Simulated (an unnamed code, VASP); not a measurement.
# Cross-check of SiO2 between VASP and the unnamed code, part 2 of 3

Aim: how closely do two programs agree when they are given the same cell, functional and k mesh? The cell is taken from a series of runs on this material, whose earlier steps may have relaxed, scaled, displaced or heated it; both programs get it as it stands.

VASP 6.6.1 and the unnamed code.

So far: The structure; the unnamed code: zone-centre phonons, LDA, pair 1.

**3. VASP: zone-centre phonons, LDA, pair 1**

Level of this step: LDA; plane waves and PAW (Si, O) (VASP).

The same cell, functional (in two slightly different forms) and mesh now go to VASP, with its own data sets.

Lines of VASP's logs that name or quote its potential files are left out.

The input, INCAR:

```
SYSTEM = SiO2
PREC = Accurate
ENCUT = 600
EDIFF = 1E-08
NELM = 120
ISMEAR = 0
SIGMA = 0.01
LREAL = .FALSE.
ALGO = Normal
GGA = CA
NBANDS = 14
LORBIT = 11
LWAVE = .FALSE.
LCHARG = .FALSE.
ISIF = 2
LDIPOL = .TRUE.
IDIPOL = 3
DIPOL = 0.5 0.5 0.348
LVHAR = .TRUE.
IBRION = 8
LASPH = .TRUE.
GGA_COMPAT = .FALSE.
EFERMI = MIDGAP
NELMDL = -8
KPAR = 2
```

The input, POSCAR:

```
SiO2
1.0
    2.7117990012      0.0000000000      0.0000000000
   -1.3558995006      2.2366541189      0.0000000000
    0.0000000000      0.0000000000     28.7000000000
Si O
1 2
Direct
    0.3357119820      0.6714239640      0.3484320557
    0.6654773423      0.3309546846      0.3858059447
    0.6654773423      0.3309546846      0.3110581667
```

The input, KPOINTS:

```
Automatic mesh
0
Gamma
12 12 1
0 0 0
```

Potentials, in the order of the species: Si and O (LDA family, release 64).

Launch:

```bash
mpirun -np 2 vasp_std
```

Numbers of over 12 decimals in the logs are rounded to 6 here.

What it wrote:

```text
[banner, memory and clock lines left out]
running    2 mpi-ranks, on    1 nodes
 distrk:  each k-point on    1 cores,    2 groups
 distr:  one band on    1 cores,    1 groups

 POSCAR found type information on POSCAR SiO
 POSCAR found :  2 types and       3 ions
 LDA part: xc-table for (Slater(with rela. corr.)+CA(PZ))
 , standard interpolation
 POSCAR, INCAR and KPOINTS ok, starting setup
 FFT: planning ... GRIDC
 FFT: planning ... GRID_SOFT
 FFT: planning ... GRID
 WAVECAR not read
 entering main loop
       N       E                     dE             d eps       ncg     rms          rms(c)
DAV:   1     0.165728299966E+03    0.16573E+03   -0.62939E+03  1212   0.939E+02
DAV:   2    -0.702609601633E+01   -0.17275E+03   -0.15156E+03  2140   0.202E+02
DAV:   3    -0.248119166090E+02   -0.17786E+02   -0.17652E+02  1546   0.904E+01
DAV:   4    -0.251237422442E+02   -0.31183E+00   -0.31090E+00  1624   0.137E+01
DAV:   5    -0.251300557722E+02   -0.63135E-02   -0.63097E-02  1552   0.186E+00
DAV:   6    -0.251302396079E+02   -0.18384E-03   -0.18365E-03  1594   0.307E-01
DAV:   7    -0.251302465059E+02   -0.68980E-05   -0.68953E-05  1636   0.541E-02
DAV:   8    -0.251302468058E+02   -0.29993E-06   -0.29982E-06  1618   0.103E-02    0.109E+01
DAV:   9    -0.228598778834E+02    0.22704E+01   -0.69884E+00  1504   0.214E+01    0.503E+00
DAV:  10    -0.228291379150E+02    0.30740E-01   -0.36372E-01  1594   0.481E+00    0.206E+00
DAV:  11    -0.228033880013E+02    0.25750E-01   -0.25503E-02  1600   0.152E+00    0.697E-01
DAV:  12    -0.227994597401E+02    0.39283E-02   -0.41349E-03  1624   0.624E-01    0.117E-01
DAV:  13    -0.227995296307E+02   -0.69891E-04   -0.30638E-04  1396   0.136E-01    0.529E-02
DAV:  14    -0.227995548596E+02   -0.25229E-04   -0.14122E-05  1676   0.325E-02    0.202E-02
[...]
DAV:  20    -0.227996623086E+02   -0.41983E-05   -0.88804E-08  1504   0.103E-03    0.210E-04
DAV:  21    -0.227996635159E+02   -0.12073E-05   -0.23537E-08  1542   0.502E-04    0.108E-04
DAV:  22    -0.227996640720E+02   -0.55612E-06   -0.68389E-09  1370   0.372E-04    0.335E-05
DAV:  23    -0.227996642588E+02   -0.18673E-06   -0.10758E-09  1262   0.149E-04    0.499E-05
DAV:  24    -0.227996644246E+02   -0.16587E-06   -0.19485E-09  1240   0.150E-04    0.141E-05
DAV:  25    -0.227996644548E+02   -0.30130E-07   -0.27303E-10  1256   0.777E-05    0.104E-05
DAV:  26    -0.227996644701E+02   -0.15310E-07   -0.79294E-11  1178   0.613E-05    0.536E-06
DAV:  27    -0.227996644744E+02   -0.42894E-08    0.22506E-11  1268   0.251E-05
   1 F= -.22799664E+02 E0= -.22799664E+02  d E =0.000000E+00
 Linear response reoptimize wavefunctions to high precision
DAV:   1    -0.227996644775E+02   -0.31171E-08    0.39021E-11  1076   0.235E-05
DAV:   2    -0.227996644775E+02    0.11823E-10    0.46693E-11  1286   0.521E-06
 Linear response DOF=           6
 Linear response progress:
  Degree of freedom:   1/  6
       N       E                     dE             d eps       ncg     rms          rms(c)
RMM:   1    -0.126484619626E-01   -0.12648E-01    0.75980E-03  4711   0.100E+00
RMM:   2    -0.118931153793E-01    0.75535E-03   -0.61216E-04  3518   0.192E-01    0.117E-01
RMM:   3    -0.118580027218E-01    0.35113E-04   -0.29329E-05  3364   0.427E-02    0.703E-02
RMM:   4    -0.118876404969E-01   -0.29638E-04   -0.37944E-05  3602   0.440E-02    0.386E-03
RMM:   5    -0.118710496785E-01    0.16591E-04   -0.20163E-06  3637   0.779E-03    0.138E-03
RMM:   6    -0.118672526649E-01    0.37970E-05   -0.27670E-07  3766   0.176E-03    0.357E-04
RMM:   7    -0.118663577935E-01    0.89487E-06   -0.37436E-09  3868   0.515E-04    0.613E-05
RMM:   8    -0.118661654043E-01    0.19239E-06   -0.13767E-08  3878   0.119E-04    0.264E-05
RMM:   9    -0.118662695931E-01   -0.10419E-06    0.35303E-09  3832   0.396E-05    0.198E-06
RMM:  10    -0.118662767567E-01   -0.71636E-08    0.49188E-10  3993   0.107E-05    0.131E-06
 first order change of Fermi-energy   0.78116E-05
 force on displaced ion       1 direction 1 :  -7.247  -0.002   0.000
 Linear response progress:
  Degree of freedom:   2/  6
       N       E                     dE             d eps       ncg     rms          rms(c)
RMM:   1    -0.126085582264E-01   -0.12609E-01    0.96831E-03  2717   0.102E+00
RMM:   2    -0.118183521660E-01    0.79021E-03   -0.63562E-04  2023   0.199E-01    0.139E-01
RMM:   3    -0.117639108324E-01    0.54441E-04   -0.68470E-05  1936   0.596E-02    0.823E-02
RMM:   4    -0.117914627322E-01   -0.27552E-04   -0.51246E-05  2183   0.507E-02    0.629E-03
RMM:   5    -0.117868803160E-01    0.45824E-05   -0.73165E-07  2246   0.639E-03    0.249E-03
RMM:   6    -0.117777994165E-01    0.90809E-05   -0.33087E-07  2222   0.404E-03    0.487E-04
RMM:   7    -0.117767010701E-01    0.10983E-05   -0.59234E-09  2283   0.691E-04    0.149E-04
RMM:   8    -0.117765037603E-01    0.19731E-06   -0.77078E-11  2294   0.157E-04    0.426E-05
RMM:   9    -0.117766150489E-01   -0.11129E-06   -0.95399E-10  2286   0.741E-05    0.178E-05
RMM:  10    -0.117767150823E-01   -0.10003E-06   -0.16242E-09  2330   0.123E-04    0.211E-05
RMM:  11    -0.117766764647E-01    0.38618E-07   -0.27321E-10  2364   0.713E-05    0.391E-06
RMM:  12    -0.117766847912E-01   -0.83265E-08    0.47537E-10  2336   0.254E-05    0.234E-06
 first order change of Fermi-energy  -0.40892E+00
[...]
RMM:   9    -0.397439863057E-01   -0.25873E-04   -0.64725E-06  2330   0.845E-03    0.132E-03
RMM:  10    -0.397618467884E-01   -0.17860E-04   -0.19751E-06  2302   0.440E-03    0.534E-04
RMM:  11    -0.397643044258E-01   -0.24576E-05   -0.11515E-06  2359   0.219E-03    0.346E-04
RMM:  12    -0.397636097108E-01    0.69472E-06   -0.36270E-07  2364   0.174E-03    0.149E-04
RMM:  13    -0.397607548737E-01    0.28548E-05   -0.34789E-07  2363   0.597E-04    0.854E-05
RMM:  14    -0.397573774921E-01    0.33774E-05   -0.54782E-07  2359   0.350E-04    0.814E-05
RMM:  15    -0.397543457428E-01    0.30317E-05   -0.23075E-07  2358   0.302E-04    0.317E-05
RMM:  16    -0.397525469772E-01    0.17988E-05   -0.53002E-07  2325   0.197E-04    0.124E-05
RMM:  17    -0.397519660864E-01    0.58089E-06   -0.30976E-07  2333   0.103E-04    0.421E-06
RMM:  18    -0.397517311366E-01    0.23495E-06   -0.11852E-07  2323   0.629E-05    0.359E-06
RMM:  19    -0.397516835575E-01    0.47579E-07   -0.66267E-08  2233   0.168E-05    0.849E-07
RMM:  20    -0.397516724562E-01    0.11101E-07   -0.48924E-08  2127   0.844E-06    0.414E-07
RMM:  21    -0.397516697362E-01    0.27199E-08   -0.18097E-08  2072   0.520E-06    0.116E-07
 first order change of Fermi-energy   0.44489E-01
 force on displaced ion       1 direction 3 :  -0.000   0.001 -33.424
 Linear response progress:
  Degree of freedom:   4/  6
       N       E                     dE             d eps       ncg     rms          rms(c)
RMM:   1    -0.346519204023E+00   -0.34652E+00    0.27881E-01  4199   0.432E+00
RMM:   2    -0.341030076752E+00    0.54891E-02   -0.95287E-03  3433   0.647E-01    0.221E-01
RMM:   3    -0.342240662362E+00   -0.12106E-02   -0.64625E-04  3059   0.184E-01    0.121E-01
RMM:   4    -0.344147436933E+00   -0.19068E-02   -0.47853E-04  3205   0.155E-01    0.195E-02
RMM:   5    -0.344032878054E+00    0.11456E-03   -0.22373E-05  3606   0.324E-02    0.289E-03
RMM:   6    -0.344012015230E+00    0.20863E-04   -0.54789E-07  3961   0.611E-03    0.935E-04
RMM:   7    -0.344021509590E+00   -0.94944E-05   -0.38734E-08  3935   0.123E-03    0.139E-04
RMM:   8    -0.344021969301E+00   -0.45971E-06    0.31001E-10  4032   0.229E-04    0.611E-05
RMM:   9    -0.344022227563E+00   -0.25826E-06   -0.15345E-09  4029   0.709E-05    0.161E-05
RMM:  10    -0.344022308674E+00   -0.81111E-07    0.82679E-10  4055   0.330E-05    0.362E-06
RMM:  11    -0.344022329752E+00   -0.21078E-07   -0.98630E-10  4011   0.216E-05    0.166E-06
RMM:  12    -0.344022327745E+00    0.20071E-08   -0.33499E-09  3735   0.201E-05    0.285E-07
 first order change of Fermi-energy  -0.38373E-05
 force on displaced ion       2 direction 1 :   1.684  -0.002  -0.000
 Linear response progress:
  Degree of freedom:   5/  6
       N       E                     dE             d eps       ncg     rms          rms(c)
RMM:   1    -0.345952346605E+00   -0.34595E+00    0.28090E-01  2466   0.433E+00
RMM:   2    -0.340418236511E+00    0.55341E-02   -0.10332E-02  2010   0.665E-01    0.215E-01
RMM:   3    -0.341672744656E+00   -0.12545E-02   -0.62652E-04  1806   0.182E-01    0.119E-01
RMM:   4    -0.343575784216E+00   -0.19030E-02   -0.43530E-04  1909   0.149E-01    0.201E-02
RMM:   5    -0.343576453599E+00   -0.66938E-06   -0.24487E-05  2285   0.319E-02    0.948E-03
RMM:   6    -0.343484076184E+00    0.92377E-04   -0.24787E-06  2123   0.122E-02    0.150E-03
RMM:   7    -0.343493381804E+00   -0.93056E-05   -0.19526E-07  2331   0.216E-03    0.540E-04
RMM:   8    -0.343496732863E+00   -0.33511E-05   -0.16071E-08  2316   0.599E-04    0.115E-04
RMM:   9    -0.343495646590E+00    0.10863E-05    0.81099E-09  2331   0.192E-04    0.429E-05
RMM:  10    -0.343495835463E+00   -0.18887E-06   -0.35956E-09  2325   0.799E-05    0.140E-05
RMM:  11    -0.343496029296E+00   -0.19383E-06    0.14841E-09  2345   0.405E-05    0.701E-06
RMM:  12    -0.343495949615E+00    0.79681E-07    0.16485E-09  2325   0.757E-05    0.364E-06
RMM:  13    -0.343495950752E+00   -0.11371E-08    0.22395E-09  2358   0.448E-05    0.267E-06
 first order change of Fermi-energy   0.20432E+00
 force on displaced ion       2 direction 2 :  -0.000  -0.941  -1.264
 Linear response progress:
  Degree of freedom:   6/  6
       N       E                     dE             d eps       ncg     rms          rms(c)
RMM:   1    -0.410945297329E+00   -0.41095E+00    0.53882E-01  2972   0.472E+00
RMM:   2    -0.398710172424E+00    0.12235E-01   -0.21600E-02  2167   0.109E+00    0.343E-01
RMM:   3    -0.398346047871E+00    0.36412E-03   -0.88760E-03  2146   0.583E-01    0.156E-01
[... 14 lines left out ...]
RMM:  18    -0.399341462490E+00    0.51417E-07   -0.36934E-08  2249   0.373E-05    0.681E-07
RMM:  19    -0.399341489587E+00   -0.27097E-07   -0.35162E-08  2213   0.233E-05    0.440E-07
RMM:  20    -0.399341542573E+00   -0.52985E-07   -0.24797E-08  2185   0.233E-05    0.404E-07
RMM:  21    -0.399341581488E+00   -0.38915E-07   -0.17746E-08  2222   0.215E-05    0.321E-07
RMM:  22    -0.399341631526E+00   -0.50038E-07   -0.15714E-08  2204   0.214E-05    0.161E-07
RMM:  23    -0.399341645172E+00   -0.13646E-07   -0.17162E-08  2103   0.209E-05    0.726E-08
 first order change of Fermi-energy  -0.16824E+01
 force on displaced ion       2 direction 3 :  -0.000  -1.436 -37.472
 Linear response finished
```

Hardware: 2 MPI ranks of Intel Xeon Platinum 8259CL at 2.50GHz (Skylake/Cascade Lake), shared host.

Parts of OUTCAR (step 3):

```text
ion  position               nearest neighbor table
   1  0.336  0.671  0.348-   2 1.82   3 1.82   2 1.89   3 1.89   2 1.89   3 1.89
   2  0.665  0.331  0.386-   1 1.82   1 1.89   1 1.89
   3  0.665  0.331  0.311-   1 1.82   1 1.89   1 1.89

  LATTYP: Found a base centered orthorhombic cell.
 ALAT       =     2.7117990012
 B/A-ratio  =     1.6495721976
 C/A-ratio  =    10.5833802532

 Subroutine GETGRP returns: Found  4 space group operations
 (whereof  2 operations were pure point group operations)

The static configuration has the point symmetry C_1h.
 The point group associated with its full space group is C_2v.

 Found     43 irreducible k-points:

   k-points           NKPTS =     43   k-points in BZ     NKDIM =     43   number of bands    NBANDS=     14

   dimension x,y,z NGX =    24 NGY =   24 NGZ =  240
   dimension x,y,z NGXF=    48 NGYF=   48 NGZF=  480

   ENCUT  =  600.0 eV  44.10 Ry    6.64 a.u.   5.42  5.22 57.32*2*pi/ulx,y,z

   NELECT =      16.0000    total number of electrons

 k-points in reciprocal lattice and weights: Automatic mesh
   0.00000000  0.00000000  0.00000000       0.007
   0.08333333  0.00000000  0.00000000       0.028
   0.16666667 -0.00000000  0.00000000       0.028
   0.25000000  0.00000000  0.00000000       0.028
   0.33333333  0.00000000  0.00000000       0.028
   0.41666667 -0.00000000  0.00000000       0.028
   0.50000000  0.00000000  0.00000000       0.014
   0.00000000  0.08333333  0.00000000       0.014
   0.08333333  0.08333333  0.00000000       0.028
[...]
0.16666667  0.41666667  0.00000000       0.014
   0.00000000  0.50000000  0.00000000       0.007

 dipolmoment           0.000000      0.000000      0.000000 electrons x Angstroem

 average (electrostatic) potential at core
       1 -98.0015       2 -82.1226       3 -82.1226

  Total       -4.3516128     -0.8792186      0.0758472      0.0000000      0.0000000      0.0000000
  in kB      -40.0518521     -8.0922486      0.6980904      0.0000000      0.0000000      0.0000000
  external PRESSURE =     -15.8153368 kB  Pullay stress =       0.0000000 kB

  energy-cutoff  :      600.00
  volume of cell :      174.08
      direct lattice vectors                 reciprocal lattice vectors
     2.711799001  0.000000000  0.000000000     0.368758894  0.223548199  0.000000000
    -1.355899501  2.236654119  0.000000000     0.000000000  0.447096398  0.000000000
     0.000000000  0.000000000 28.700000000     0.000000000  0.000000000  0.034843206

 POSITION                                       TOTAL-FORCE (eV/Angst)
 -----------------------------------------------------------------------------------
      0.00000      1.50174     10.00000         0.000000     -0.030984      0.000000
      1.35590      0.74023     11.07263        -0.000000      0.015492      0.078128
      1.35590      0.74023      8.92737        -0.000000      0.015492     -0.078128
 -----------------------------------------------------------------------------------
    total drift:                               -0.000000     -0.000012      0.000128

 Eigenvectors and eigenvalues of the dynamical matrix
 ----------------------------------------------------

   1 f  =   28.243855 THz   177.461374 2PiTHz  942.113590 cm-1   116.807146 meV
             X         Y         Z           dx          dy          dz
      0.000000  1.501743 10.000000    -0.000000   -0.000000   -0.616133
      1.355900  0.740231 11.072631     0.000000    0.024665    0.556401
      1.355900  0.740231  8.927369     0.000000   -0.024665    0.556401

   2 f  =   25.685707 THz   161.388056 2PiTHz  856.782959 cm-1   106.227500 meV
             X         Y         Z           dx          dy          dz
      0.000000  1.501743 10.000000    -0.000000   -0.043198    0.000000
      1.355900  0.740231 11.072631     0.000000    0.028587    0.705868
      1.355900  0.740231  8.927369     0.000000    0.028587   -0.705868

   3 f  =   13.809659 THz    86.768643 2PiTHz  460.640625 cm-1    57.112133 meV
             X         Y         Z           dx          dy          dz
      0.000000  1.501743 10.000000    -0.000000   -0.728519   -0.000000
      1.355900  0.740231 11.072631     0.000000    0.482576   -0.041836
      1.355900  0.740231  8.927369     0.000000    0.482576    0.041836

   4 f  =   10.879183 THz    68.355922 2PiTHz  362.890478 cm-1    44.992665 meV
             X         Y         Z           dx          dy          dz
      0.000000  1.501743 10.000000    -0.729964    0.000000    0.000000
      1.355900  0.740231 11.072631     0.483297    0.000000    0.000000
      1.355900  0.740231  8.927369     0.483297    0.000000    0.000000

   5 f/i=    0.000848 THz     0.005328 2PiTHz    0.028287 cm-1     0.003507 meV
             X         Y         Z           dx          dy          dz
      0.000000  1.501743 10.000000    -0.000000   -0.683662    0.000000
      1.355900  0.740231 11.072631    -0.000000   -0.516046   -0.000020
      1.355900  0.740231  8.927369    -0.000000   -0.516046    0.000020

   6 f/i=    0.002928 THz     0.018396 2PiTHz    0.097662 cm-1     0.012109 meV
             X         Y         Z           dx          dy          dz
      0.000000  1.501743 10.000000     0.683486   -0.000000    0.000000
      1.355900  0.740231 11.072631     0.516162   -0.000000   -0.000000
      1.355900  0.740231  8.927369     0.516162   -0.000000    0.000000

   7 f/i=    4.363606 THz    27.417343 2PiTHz  145.554215 cm-1    18.046415 meV
             X         Y         Z           dx          dy          dz
      0.000000  1.501743 10.000000    -0.000000    0.000000    0.785370
      1.355900  0.740231 11.072631    -0.000000   -0.034374    0.436366
      1.355900  0.740231  8.927369    -0.000000    0.034374    0.436366

   8 f/i=    7.892642 THz    49.590933 2PiTHz  263.270203 cm-1    32.641330 meV
             X         Y         Z           dx          dy          dz
      0.000000  1.501743 10.000000    -0.000000    0.000000   -0.059777
      1.355900  0.740231 11.072631    -0.000000   -0.705840   -0.001808
      1.355900  0.740231  8.927369    -0.000000    0.705840   -0.001808

   9 f/i=   10.331980 THz    64.917745 2PiTHz  344.637755 cm-1    42.729616 meV
             X         Y         Z           dx          dy          dz
      0.000000  1.501743 10.000000    -0.000000   -0.000000   -0.000000
      1.355900  0.740231 11.072631    -0.707107    0.000000    0.000000
      1.355900  0.740231  8.927369     0.707107   -0.000000   -0.000000

 ELASTIC MODULI CONTR FROM IONIC RELAXATION (kBar)
 Direction    XX          YY          ZZ          XY          YZ          ZX
 --------------------------------------------------------------------------------
 XX         -28.9540     -1.9705     57.1991      0.0000      0.0000     -0.0000
 YY          -1.9705     -0.1350      4.7226      0.0000      0.0000     -0.0000
 ZZ          57.1991      4.7226   -909.4260     -0.0000     -0.0000      0.0000
 XY           0.0000      0.0000     -0.0000    -44.6273     -0.0000      0.0000
 YZ           0.0000      0.0000     -0.0000     -0.0000     -1.3304      0.0000
 ZX          -0.0000     -0.0000      0.0000      0.0000      0.0000      0.0000
 --------------------------------------------------------------------------------

 vacuum level on the upper side and lower side of the slab         2.267         2.267
```

The gap is read on the k-mesh alone, so it is an upper bound where the band edges lie off the mesh. Energies printed during the response cycles are not total energies of the cell.

**4. Comparison**

Known differences besides the potentials themselves: the two LDA forms differ slightly; fixed occupations in the unnamed code, narrow Gaussian smearing in VASP; the unnamed code cuts the interaction across the vacuum, VASP repeats the sheet with a dipole correction (LDIPOL); the cutoff is 420 eV in the unnamed code and 600 eV in VASP; VASP's log shows a relativistic correction to its local exchange, the unnamed code's none. Total energies have different zeros and are not compared.

Compared:

| quantity | unnamed code | VASP | difference |
| --- | --- | --- | --- |
| frequency 3 of the sorted lists (cm⁻¹) | 0.0 | -145.6 | +145.6 |

That frequency is where the two lists differ most. Here are all the zone-centre modes by rising frequency (cm⁻¹; imaginary ones negative). Three are rigid translations and should lie at zero:

| program | modes |
| --- | --- |
| unnamed code | -348.9, -271.0, 0.0, 0.0, 0.0, 354.2, 452.3, 857.5, 868.8 |
| VASP | -344.6, -263.3, -145.6, -0.1, 0.0, 362.9, 460.6, 856.8, 942.1 |

Not compared: the zone-centre modes one by one (VASP has an acoustic mode far from zero). Where the cell holds vacuum, a pressure given here is an average over it and none of the material.

**Rerun: the dipole correction in a response run**

The input of VASP's phonon run in step 3 combines linear response (IBRION = 8) with the dipole correction (LDIPOL). VASP doesn't warn of that, but in this version the combination can spoil the modes that move atoms along the normal. The modes show it: a free slab can be moved in any direction at no cost, so three of them must be zero, yet only two lie within 10 cm⁻¹ of zero.

The rerun leaves the dipole correction out. Changes to INCAR:

```diff
-LDIPOL = .TRUE.
-IDIPOL = 3
-DIPOL = 0.5 0.5 0.348
-LVHAR = .TRUE.
-KPAR = 2
+KPAR = 4
```

KPAR shares the k points among the ranks. The runs of the test:

| run | LDIPOL |
| --- | --- |
| first run | on |
| rerun | off |
| finite displacements | on |

The modes in cm⁻¹, with imaginary ones negative and each column sorted, so that a row need not be the same vibration throughout:

| no. | first run | rerun | finite displacements | unnamed code, unchanged |
| --- | --- | --- | --- | --- |
| 1 | -344.6 | -344.6 | -345.0 | -348.9 |
| 2 | -263.3 | -263.3 | -264.6 | -271.0 |
| 3 | -145.6 | -0.1 | 0.0 | 0.0 |
| 4 | -0.1 | 0.0 | 0.0 | 0.0 |
| 5 | 0.0 | 0.2 | 0.1 | 0.0 |
| 6 | 362.9 | 362.9 | 363.1 | 354.2 |
| 7 | 460.6 | 460.6 | 460.7 | 452.3 |
| 8 | 856.8 | 855.8 | 856.0 | 857.5 |
| 9 | 942.1 | 858.5 | 863.9 | 868.8 |

Finite displacements (IBRION = 6) are an independent check, and do work with the dipole correction. Row by row, the rerun and that check differ by at most 5.5 cm⁻¹. Differences are taken before rounding. The first run was on 2 MPI ranks of Intel Xeon Platinum 8259CL at 2.50GHz (Skylake/Cascade Lake), shared host. The new runs used another build of VASP 6.6.1, on 4 MPI ranks of AMD EPYC (Zen 4) in a virtual machine, shared host.

Row by row, the first run and the rerun differ most at no. 3 (-145.6 against -0.1 cm⁻¹) and no. 9 (942.1 against 858.5 cm⁻¹). Row by row, the rerun and the unnamed code differ most at no. 6 (362.9 against 354.2 cm⁻¹) and no. 9 (858.5 against 868.8 cm⁻¹). These values supersede the first ones. Other numbers and conclusions above still rest on the first settings, and may be off too.

(Continued in part 3 of 3.)

[Lines on the potential files, build, host, timing and source positions are cut from VASP's logs without a mark.]

[Logs are printed without paths, hosts, clocks, repeated set-up lines and the standing remarks that a program may print on its own settings, such as how far it seeks lower states.]

[Hosts, paths, dates, database ids (printed as entryN), source tags and the programs' standing remarks are cut or masked in the printed files.]

[VASP runs that did not converge can be left out without a line of their own.]
